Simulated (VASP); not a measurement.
Wanted: the native input for a VASP 6.6.1 run.

- Task: relaxation of cell and atoms
- Functional: PBE
- Potentials or basis: VASP PAW PBE potentials, release 64 (Al, Ga_d, P)
- Cutoff: 520 eV
- k mesh: 4 × 4 × 2
- Occupations: gaussian, width 0.15 eV
- Spin: no spin polarisation
- Further INCAR settings: PREC = Normal; ALGO = Fast; EDIFF = 0.0001; IBRION = 2; EDIFFG = -0.08; NSW = 24; ISIF = 3

The structure of Al2GaP3 lies in POSCAR:

```
Al2GaP3
1.0
    3.5834826800      0.0000000000      0.0000000000
    0.0000000000      3.5834826800      0.0000000000
    0.0000000000      0.0000000000      7.6076845400
Al Ga P
2 1 3
Direct
    0.5000000000      0.5000000000      0.7286009800
    0.0000000000      0.0000000000      0.2702390000
    0.0000000000      0.0000000000      0.6251500200
    0.5000000000      0.0000000000      0.9985610200
    0.0000000000      0.5000000000      0.9985610200
    0.5000000000      0.5000000000      0.3788870000
```

The cell was built by a generator and needn't be a form met in nature.

These files were run (other wordings do the same):

INCAR

```
PREC     = Normal         # precision mode
ENCUT    = 520            # plane-wave cutoff, eV
EDIFF    = 1E-4           # SCF threshold, eV
ISMEAR   = 0              # smearing method
SIGMA    = 0.15           # smearing width, eV
LREAL    = F              # projectors in reciprocal space
LASPH    = T              # aspherical terms in the spheres
NELM     = 60             # most SCF steps
ALGO     = Fast           # electronic algorithm
ISIF     = 3              # what is computed and relaxed
LWAVE    = F              # write WAVECAR
LCHARG   = F              # write CHGCAR
GGA      = PE             # functional
IBRION   = 2              # ionic algorithm
NSW      = 24             # ionic steps
EDIFFG   = -0.08          # ionic threshold
```

KPOINTS

```
regular mesh
0
Gamma
  4 4 2
```

Potentials or basis: VASP PAW PBE potentials, release 64 (Al, Ga_d, P).

Run with:

```bash
$ cat potpaw_PBE.64/Al/POTCAR potpaw_PBE.64/Ga_d/POTCAR potpaw_PBE.64/P/POTCAR > POTCAR
$ mpirun -np 1 vasp_std > vasp.out
```

Results of the run:

```
Relaxed volume                         : 16.25 Å³/atom
Relaxed cell                           : a = 3.560 Å, b = 3.560 Å, c = 7.697 Å, α = 90.00°, β = 90.00°, γ = 90.00°
Space group after relaxing (to 0.05 Å) : P4mm (No. 99)
Energy gained by relaxing              : 30.3 meV/atom
Ionic steps                            : 12
Pressure after relaxing                : -0.1 GPa
Largest force after relaxing           : 0.071 eV/Å
```

Caveat: the k mesh is coarse (spacing up to 0.44 Å⁻¹), so the values aren't converged; the bands computed are all filled at some k points, so no gap is given; the relaxation stopped at a loose force limit of 0.08 eV/Å, so its end isn't a converged minimum.

It took 83 s on 1 thread of Intel(R) Xeon(R) Platinum 8259CL CPU @ 2.50GHz (Skylake/Cascade Lake) (shared host), peak memory 0.16 GiB.

A second look at the settings:

There is a warning in the output of the VASP run above:

```
Your highest band is occupied at some k-points! Unless you are
performing a calculation for an insulator or semiconductor, without
unoccupied bands, you have included TOO FEW BANDS!! Please increase
the parameter NBANDS in file INCAR to ensure that the highest band
is unoccupied at all k-points. It is always recommended to include
a few unoccupied bands to accelerate the convergence of
molecular-dynamics runs (even for insulators or semiconductors),
since the presence of unoccupied bands improves wavefunction
prediction and helps to suppress 'band-crossings'.
```

With 21 bands the highest one wasn't always empty. A run without an empty band can't tell whether further states should be occupied, and if they should, its results are off.

The run was repeated with this line in the INCAR, and nothing else changed:

```
NBANDS = 30
```

The warning no longer appears.

|  | first run | second run |
| --- | --- | --- |
| relaxed volume per atom (Å³) | 16.25 | 16.25 |
| relaxed length of the first cell vector (Å) | 3.560 | 3.567 |
| relaxed length of the third cell vector (Å) | 7.697 | 7.660 |

Here the values hardly move, which could only be known by checking.

Both runs used VASP 6.6.1, the later one in a build with local bug fixes. The second took 67 s on one core of an Intel Xeon Platinum 8375C, on a shared host.
